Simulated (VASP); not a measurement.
# A VASP study of SmTa (PBE + D4): structure first, properties next, part 2 of 5

Aim: relax SmTa, then compute properties on the relaxed cell. The cell is invented: it takes the structure of a Materials Project entry for YZr (space group 187 there), with all of its atoms replaced by other elements, volume scaled by an estimate. It may not be a known or stable phase.

VASP 6.6.1, plane waves and PAW; the level of theory is named at each step.

Still holding for the runs below: The cell holds one magnetic atom, so no antiferromagnetic order fits into it. The k-mesh is coarse for a metal. Without U or exact exchange the f electrons of Sm come out too delocalised, which can shrink the cell and pin f bands at the Fermi level.

So far, moment of the cell, from the last line of the log (μB): step 2 (relaxing cell and atoms (PBE + D4)) -5.59. The relaxed cell has a = 3.074, c = 5.428 Å (conventional setting).

### Step 3. Second relaxation

Level of this step: PBE with D4, spin-polarised from a ferromagnetic start (one magnetic atom a cell); plane waves and PAW (Ta_pv, Sm); invented cell (VASP).

The basis stayed that of the start cell while the cell moved. A rerun from the cell reached resets it; the error of the finite cutoff stays.

INCAR reads:

```
SYSTEM = SmTa
PREC = Accurate
ENCUT = 450
EDIFF = 1E-06
NELM = 100
ISMEAR = 1
SIGMA = 0.2
LREAL = .FALSE.
ALGO = Normal
GGA = PE
IVDW = 13
ISPIN = 2
MAGMOM = 0 5
LMAXMIX = 6
LORBIT = 11
LWAVE = .FALSE.
LCHARG = .FALSE.
IBRION = 2
NSW = 60
ISIF = 3
EDIFFG = -0.01
```

POSCAR reads:

```
SmTa
1.0
    3.0740551692      0.0000000000      0.0000000000
   -1.5370275846      2.6622102010      0.0000000000
    0.0000000000      0.0000000000      5.4277549609
Ta Sm
1 1
Direct
    0.3333333300      0.6666666700      0.0000000000
    0.6666666700      0.3333333300      0.5000000000
```

KPOINTS reads:

```
Automatic mesh
0
Gamma
7 7 4
0 0 0
```

PAW data sets: Ta_pv and Sm (PBE family, release 64).

Command:

```
$ mpirun -np 1 vasp_std
```

Log:

```text
[... set-up lines as in an earlier step ...]
 entering main loop
       N       E                     dE             d eps       ncg     rms          rms(c)
DAV:   1     0.157560239353E+03    0.15756E+03   -0.10723E+04  2484   0.485E+03
DAV:   2     0.481922640992E+01   -0.15274E+03   -0.14367E+03  2436   0.439E+02
DAV:   3    -0.176861494015E+02   -0.22505E+02   -0.21154E+02  3296   0.138E+02
DAV:   4    -0.200202640520E+02   -0.23341E+01   -0.22282E+01  3728   0.363E+01
DAV:   5    -0.202696283074E+02   -0.24936E+00   -0.23581E+00  3428   0.100E+01    0.421E+01
DAV:   6    -0.238621186047E+02   -0.35925E+01   -0.38870E+01  3380   0.560E+01    0.524E+01
DAV:   7    -0.258832767321E+02   -0.20212E+01   -0.78655E+01  3092   0.130E+02    0.189E+02
DAV:   8    -0.278020733546E+02   -0.19188E+01   -0.43438E+00  3560   0.164E+01    0.123E+02
DAV:   9    -0.194406307392E+02    0.83614E+01   -0.22747E+01  2808   0.106E+02    0.431E+01
DAV:  10    -0.197131533751E+02   -0.27252E+00   -0.25320E+00  3600   0.127E+01    0.130E+01
DAV:  11    -0.198212373817E+02   -0.10808E+00   -0.15062E-01  3536   0.674E+00    0.792E+00
DAV:  12    -0.198349398732E+02   -0.13702E-01   -0.54942E-02  3344   0.609E+00    0.666E+00
DAV:  13    -0.198760299489E+02   -0.41090E-01   -0.20267E-02  3700   0.298E+00    0.442E+00
DAV:  14    -0.199081564944E+02   -0.32127E-01   -0.29281E-02  3364   0.432E+00    0.245E+00
DAV:  15    -0.199003061398E+02    0.78504E-02   -0.12544E-02  3328   0.305E+00    0.131E+00
DAV:  16    -0.199041340364E+02   -0.38279E-02   -0.60673E-03  3344   0.190E+00    0.983E-01
DAV:  17    -0.199054620256E+02   -0.13280E-02   -0.42386E-03  3448   0.166E+00    0.605E-01
DAV:  18    -0.199051871715E+02    0.27485E-03   -0.19748E-03  2972   0.137E+00    0.618E-01
DAV:  19    -0.199051666943E+02    0.20477E-04   -0.54377E-04  3620   0.556E-01    0.516E-01
DAV:  20    -0.199051053275E+02    0.61367E-04   -0.16506E-04  3444   0.286E-01    0.524E-01
DAV:  21    -0.199051400867E+02   -0.34759E-04   -0.59403E-05  3264   0.212E-01    0.488E-01
DAV:  22    -0.199051180991E+02    0.21988E-04   -0.21364E-05  3152   0.146E-01    0.548E-01
DAV:  23    -0.199051195104E+02   -0.14112E-05   -0.67952E-06  2900   0.640E-02    0.559E-01
DAV:  24    -0.199051210509E+02   -0.15405E-05   -0.71144E-07  2000   0.160E-02    0.572E-01
DAV:  25    -0.199051161552E+02    0.48956E-05   -0.84061E-07  2064   0.228E-02    0.606E-01
DAV:  26    -0.199051161412E+02    0.13977E-07   -0.28090E-07  1416   0.724E-03
   1 F= -.20539902E+02 E0= -.20536940E+02  d E =-.205399E+02  mag=     5.5947
 curvature:   0.00 expect dE= 0.000E+00 dE for cont linesearch  0.000E+00
 trial: gam= 0.00000 g(F)=  0.331E-44 g(S)=  0.695E-04 ort = 0.000E+00 (trialstep = 0.100E+01)
 search vector abs. value=  0.695E-04
 bond charge predicted
       N       E                     dE             d eps       ncg     rms          rms(c)
DAV:   1    -0.199060944512E+02   -0.97830E-03   -0.12787E-02  2740   0.517E+00    0.645E-01
DAV:   2    -0.199408358852E+02   -0.34741E-01   -0.43061E-02  3392   0.645E+00    0.448E+00
DAV:   3    -0.199050967942E+02    0.35739E-01   -0.27530E-02  2960   0.506E+00    0.459E-01
DAV:   4    -0.199053953267E+02   -0.29853E-03   -0.19793E-03  3528   0.789E-01    0.205E-01
DAV:   5    -0.199053125689E+02    0.82758E-04   -0.32617E-04  3260   0.525E-01    0.234E-01
DAV:   6    -0.199053263273E+02   -0.13758E-04   -0.19902E-04  3388   0.394E-01    0.148E-01
DAV:   7    -0.199053335273E+02   -0.72000E-05   -0.14788E-04  2888   0.406E-01    0.959E-02
DAV:   8    -0.199053440771E+02   -0.10550E-04   -0.29543E-05  3516   0.131E-01    0.628E-02
DAV:   9    -0.199053359983E+02    0.80788E-05   -0.21043E-05  3192   0.133E-01    0.348E-02
DAV:  10    -0.199053348675E+02    0.11308E-05   -0.17562E-06  2044   0.335E-02    0.148E-02
DAV:  11    -0.199053353148E+02   -0.44725E-06   -0.19461E-06  1912   0.196E-02
   2 F= -.20539942E+02 E0= -.20536930E+02  d E =-.399050E-04  mag=     5.5900
[... from here on, the cycles between the ionic steps are left out ...]
   3 F= -.20539942E+02 E0= -.20536935E+02  d E =-.404643E-04  mag=     5.5899
   4 F= -.20539954E+02 E0= -.20536931E+02  d E =-.116423E-04  mag=     5.5905
   5 F= -.20539979E+02 E0= -.20536921E+02  d E =-.369517E-04  mag=     5.5924
   6 F= -.20539998E+02 E0= -.20536874E+02  d E =-.557317E-04  mag=     5.5961
   7 F= -.20539992E+02 E0= -.20536833E+02  d E =-.502230E-04  mag=     5.5980
   8 F= -.20539998E+02 E0= -.20536856E+02  d E =-.554443E-04  mag=     5.5971
   9 F= -.20540000E+02 E0= -.20536871E+02  d E =-.574302E-04  mag=     5.5966
  10 F= -.20540017E+02 E0= -.20536889E+02  d E =-.175381E-04  mag=     5.5964
 ZBRENT: can't locate minimum, use default step
 trial-energy change:   -0.000018  1 .order   -0.000028   -0.000027   -0.000030
 step:   0.3297(harm=  0.3297)  dis= 0.00000  next Energy=   -20.540130 (dE=-0.131E-03)
 bond charge predicted
       N       E                     dE             d eps       ncg     rms          rms(c)
DAV:   1    -0.199069876420E+02   -0.25290E-02   -0.85277E-03  3100   0.229E+00    0.144E+00
DAV:   2    -0.202340506685E+02   -0.32706E+00   -0.37463E-01  3052   0.180E+01    0.135E+01
DAV:   3    -0.198980693320E+02    0.33598E+00   -0.27106E-01  2984   0.170E+01    0.463E-01
DAV:   4    -0.199036118400E+02   -0.55425E-02   -0.13277E-02  3408   0.987E-01    0.359E-01
DAV:   5    -0.199037245280E+02   -0.11269E-03   -0.10505E-03  3480   0.456E-01    0.120E-01
DAV:   6    -0.199037345800E+02   -0.10052E-04   -0.88227E-05  3232   0.109E-01    0.735E-02
DAV:   7    -0.199037401963E+02   -0.56163E-05   -0.21629E-05  3720   0.674E-02    0.689E-02
DAV:   8    -0.199037375118E+02    0.26845E-05   -0.46714E-06  2464   0.549E-02    0.531E-02
DAV:   9    -0.199037375781E+02   -0.66331E-07   -0.69497E-06  3084   0.428E-02
  11 F= -.20540051E+02 E0= -.20536946E+02  d E =-.512811E-04  mag=     5.5952
 curvature:  -0.26 expect dE=-0.175E-06 dE for cont linesearch -0.113E-07
 trial: gam=-0.00003 g(F)=  0.123E-44 g(S)=  0.671E-06 ort = 0.378E-05 (trialstep = 0.132E+00)
 search vector abs. value=  0.671E-06
 reached required accuracy - stopping structural energy minimisation
```

It took 5.9 min on 1 MPI rank of AMD EPYC 7R43, shared host; peak memory 0.21 GiB.

From OUTCAR (step 3):

```text
  LATTYP: Found a hexagonal cell.
 ALAT       =     3.0740551692
 C/A-ratio  =     1.7656660867

The static configuration has the point symmetry D_3h.

 Found     24 irreducible k-points:

   ENCUT  =  450.0 eV  33.07 Ry    5.75 a.u.   5.32  5.32  9.39*2*pi/ulx,y,z

   NELECT =      27.0000    total number of electrons

 E-fermi :   4.7986

 spin component 1
 k-point     1 :       0.0000    0.0000    0.0000
  band No.  band energies     occupation
    ...
     11       4.4200      1.01113
     12       4.5047      1.02898
     13       4.5047      1.02898
     14       4.6212      1.00909
     15       4.6212      1.00909
     16       4.8577      0.26153
     17       5.3506     -0.00034
     18       5.8437     -0.00000
     19       5.8437     -0.00000
     20       6.6252     -0.00000

 k-point     2 :       0.1429    0.0000    0.0000
  band No.  band energies     occupation
    ...
     12       4.4352      1.01379
     13       4.4718      1.02149
     14       4.5474      1.03531
     15       4.6000      1.02440
     16       4.6921      0.88755
     17       5.0944     -0.02858
     18       5.5322     -0.00000
     19       6.0925     -0.00000
     20       6.4224     -0.00000

 k-point     3 :       0.2857    0.0000    0.0000
  band No.  band energies     occupation
    ...
     13       4.4024      1.00850
     14       4.4258      1.01209
     15       4.6603      0.95697
     16       4.6672      0.94401
     17       4.7130      0.82809
     18       5.0128     -0.03100
     19       5.9718     -0.00000
     20       6.5901     -0.00000

 k-point     4 :       0.4286    0.0000    0.0000
  band No.  band energies     occupation
    ...
     13       4.3003      1.00120
     14       4.6631      0.95185
     15       4.6656      0.94705
     16       4.7082      0.84250
     17       4.7821      0.56946
     18       5.3876     -0.00013
     19       5.8437     -0.00000
     20       6.2917     -0.00000

  DFT-D4 for vdW energy calculation

  Edisp (eV):   -0.63631

  Total      -0.00333    -0.00333     0.00236     0.00000     0.00000     0.00000
  in kB      -0.12058    -0.12058     0.08540     0.00000     0.00000     0.00000
  external pressure =       -0.05 kB  Pullay stress =        0.00 kB

  energy-cutoff  :      450.00
  volume of cell :       44.30
      direct lattice vectors                 reciprocal lattice vectors
     3.067427014  0.000000000 -0.000000000     0.326006127  0.188219702  0.000000000
    -1.533713507  2.656470048  0.000000000    -0.000000000  0.376439403 -0.000000000
    -0.000000000  0.000000000  5.436850806     0.000000000 -0.000000000  0.183930006

 POSITION                                       TOTAL-FORCE (eV/Angst)
 -----------------------------------------------------------------------------------
     -0.00000      1.77098      0.00000        -0.000000     -0.000000      0.000000
      1.53371      0.88549      2.71843         0.000000      0.000000     -0.000000
 -----------------------------------------------------------------------------------
    total drift:                               -0.000022      0.000012      0.000000

  FREE ENERGIE OF THE ION-ELECTRON SYSTEM (eV)
  ---------------------------------------------------
  free  energy   TOTEN  =       -20.5400509214 eV

  energy  without entropy=      -20.5307369992  energy(sigma->0) =      -20.53694628

 total charge
# of ion       s       p       d       f       tot
--------------------------------------------------
    1        0.383   6.103   2.240   0.000   8.726
    2        2.083   5.589   0.759   5.445  13.877
--------------------------------------------------
tot          2.466  11.692   2.999   5.445  22.603

 magnetization (x)
# of ion       s       p       d       f       tot
--------------------------------------------------
    1       -0.012  -0.007  -0.265   0.000  -0.285
    2        0.006  -0.075   0.233   5.365   5.530
--------------------------------------------------
tot         -0.006  -0.082  -0.032   5.365   5.245

[... 4 parts as in an earlier step ...]

[... 11 further parts left out ...]
```

Step by step:

```
step  energy less that of the first step (eV)  largest force (eV/Å)  pressure (GPa)  volume (Å³)
   1                                   0.0000                0.0000            0.01        44.42
   2                                   0.0000                0.0000           -0.30        44.43
   3                                   0.0000                0.0000           -0.26        44.43
   4                                  -0.0001                0.0000           -0.23        44.42
   5                                  -0.0001                0.0000           -0.29        44.41
   6                                  -0.0001                0.0000           -0.18        44.37
   7                                  -0.0001                0.0000           -0.20        44.36
   8                                  -0.0001                0.0000           -0.13        44.37
   9                                  -0.0001                0.0000           -0.22        44.37
  10                                  -0.0001                0.0000           -0.25        44.35
  11                                  -0.0001                0.0000           -0.01        44.30
```

```
conventional cell, symmetrised  before  after  change
                         a (Å)   3.074  3.067  -0.2 %
                         b (Å)   3.074  3.067  -0.2 %
                         c (Å)   5.428  5.437  +0.2 %
              volume (Å³/atom)   22.21  22.15  -0.3 %
```

Final coordinates:

```cif
data_structure
_symmetry_space_group_name_H-M 'P 1'
_symmetry_Int_Tables_number 1
_cell_length_a 3.0674
_cell_length_b 3.0674
_cell_length_c 5.4369
_cell_angle_alpha 90.000
_cell_angle_beta 90.000
_cell_angle_gamma 120.000
_cell_volume 44.30
loop_
_atom_site_label
_atom_site_type_symbol
_atom_site_fract_x
_atom_site_fract_y
_atom_site_fract_z
_atom_site_occupancy
Ta1 Ta 0.33333 0.66667 0.00000 1
Sm2 Sm 0.66667 0.33333 0.50000 1
```

Numbers from this step:

```
free energy (TOTEN)                               : -20.54 eV
energy at zero smearing                           : -20.54 eV
Fermi energy                                      : 4.799 eV
pressure                                          : -0.005192 GPa
moment of the cell, from the last line of the log : 5.595 μB
SCF cycles over all ionic steps                   : 103
```

Spin moment in the PAW sphere by atom:

```
atom  spin moment in the PAW sphere (μB)
 Ta1                               -0.28
 Sm2                                5.53
```

It ends with forces that vanish by symmetry and a pressure of -0.01 GPa.

### A fault in the set-up: LASPH was left off

The input of the cell relaxation in step 3 doesn't set LASPH, which is off by default. Inside the PAW spheres, exchange and correlation then miss part of what the density's non-spherical shape contributes. That usually matters most for d and f shells, such as those of Ta and Sm, and VASP doesn't warn of it.

The rerun turns LASPH on. Its thresholds are tighter too, and the first input is also run with tightened thresholds, to tell their effect from the setting's. Changes to INCAR:

```diff
-EDIFF = 1E-06
+EDIFF = 1E-08
-NELM = 100
+NELM = 300
-NSW = 60
+NSW = 200
-EDIFFG = -0.01
+EDIFFG = -0.0035
+KPAR = 2
+LASPH = .TRUE.
```

KPAR shares the k points among the ranks. Started by `mpirun -np 2 vasp_std`, it ends with:

```text
DAV:  17    -0.199442348036E+02    0.81636E-07   -0.81188E-09  1804   0.450E-03    0.875E-04
DAV:  18    -0.199442347718E+02    0.31775E-07   -0.26773E-09  1280   0.176E-03    0.419E-04
DAV:  19    -0.199442347693E+02    0.24629E-08   -0.22353E-09  1140   0.101E-03
   5 F= -.20579945E+02 E0= -.20577041E+02  d E =-.439126E-04  mag=     5.5371
 curvature:  -0.57 expect dE=-0.170E-05 dE for cont linesearch -0.303E-06
 trial: gam=-0.11277 g(F)=  0.246E-43 g(S)=  0.299E-05 ort = 0.104E-04 (trialstep = 0.960E+00)
 search vector abs. value=  0.321E-05
 reached required accuracy - stopping structural energy minimisation
```

Before and after:

| run | LASPH | volume (Å³/atom) | lattice constant a (Å) | lattice constant c (Å) | largest atomic moment (μB) | wall time |
| --- | --- | --- | --- | --- | --- | --- |
| first run | off | 22.151 | 3.067 | 5.437 | 5.530 | 5.9 min |
| tighter thresholds | off | 22.144 | 3.068 | 5.432 | 5.528 | 75 s |
| rerun | on | 22.184 | 3.078 | 5.408 | 5.508 | 1.7 min |

The first run was on 1 MPI rank of AMD EPYC 7R43 (Zen 3), shared host. The new runs used another build of VASP 6.6.1, on 2 MPI ranks of AMD EPYC (Zen 4) in a virtual machine, shared host.

The same test was made on these other runs of the study:

| run | quantity | first | rerun | wall time, on various hosts |
| --- | --- | --- | --- | --- |
| PBE with D4 cell relaxation, first cell vector 3.361 Å, with tighter thresholds too in the rerun | lattice constant a (Å) | 3.074 | 3.083 | 13 min (1 rank) → 8.9 min (2 ranks) |
|  | lattice constant c (Å) | 5.428 | 5.404 |  |

The lattice constant a goes from 3.067 to 3.078 Å (+0.3 %) and the lattice constant c goes from 5.437 to 5.408 Å (-0.5 %). An open f shell has many self-consistent states close together, and a small change of settings can tip a run from one into another. So part of these changes can be a change of state, and no run here is shown to hold the lowest.

(Part 2 of 5 ends here.)

[Lines on the potential files, build, host, timing and source positions are cut from VASP's logs without a mark.]

[Logs are printed without paths, hosts, clocks, repeated set-up lines and the standing remarks that a program may print on its own settings, such as how far it seeks lower states.]

[Hosts, paths, dates, database ids (printed as entryN), source tags and the programs' standing remarks are cut or masked in the printed files.]

[In band tables of VASP the shares of atoms and orbitals are scaled to a sum of 1 inside the atoms' spheres.]
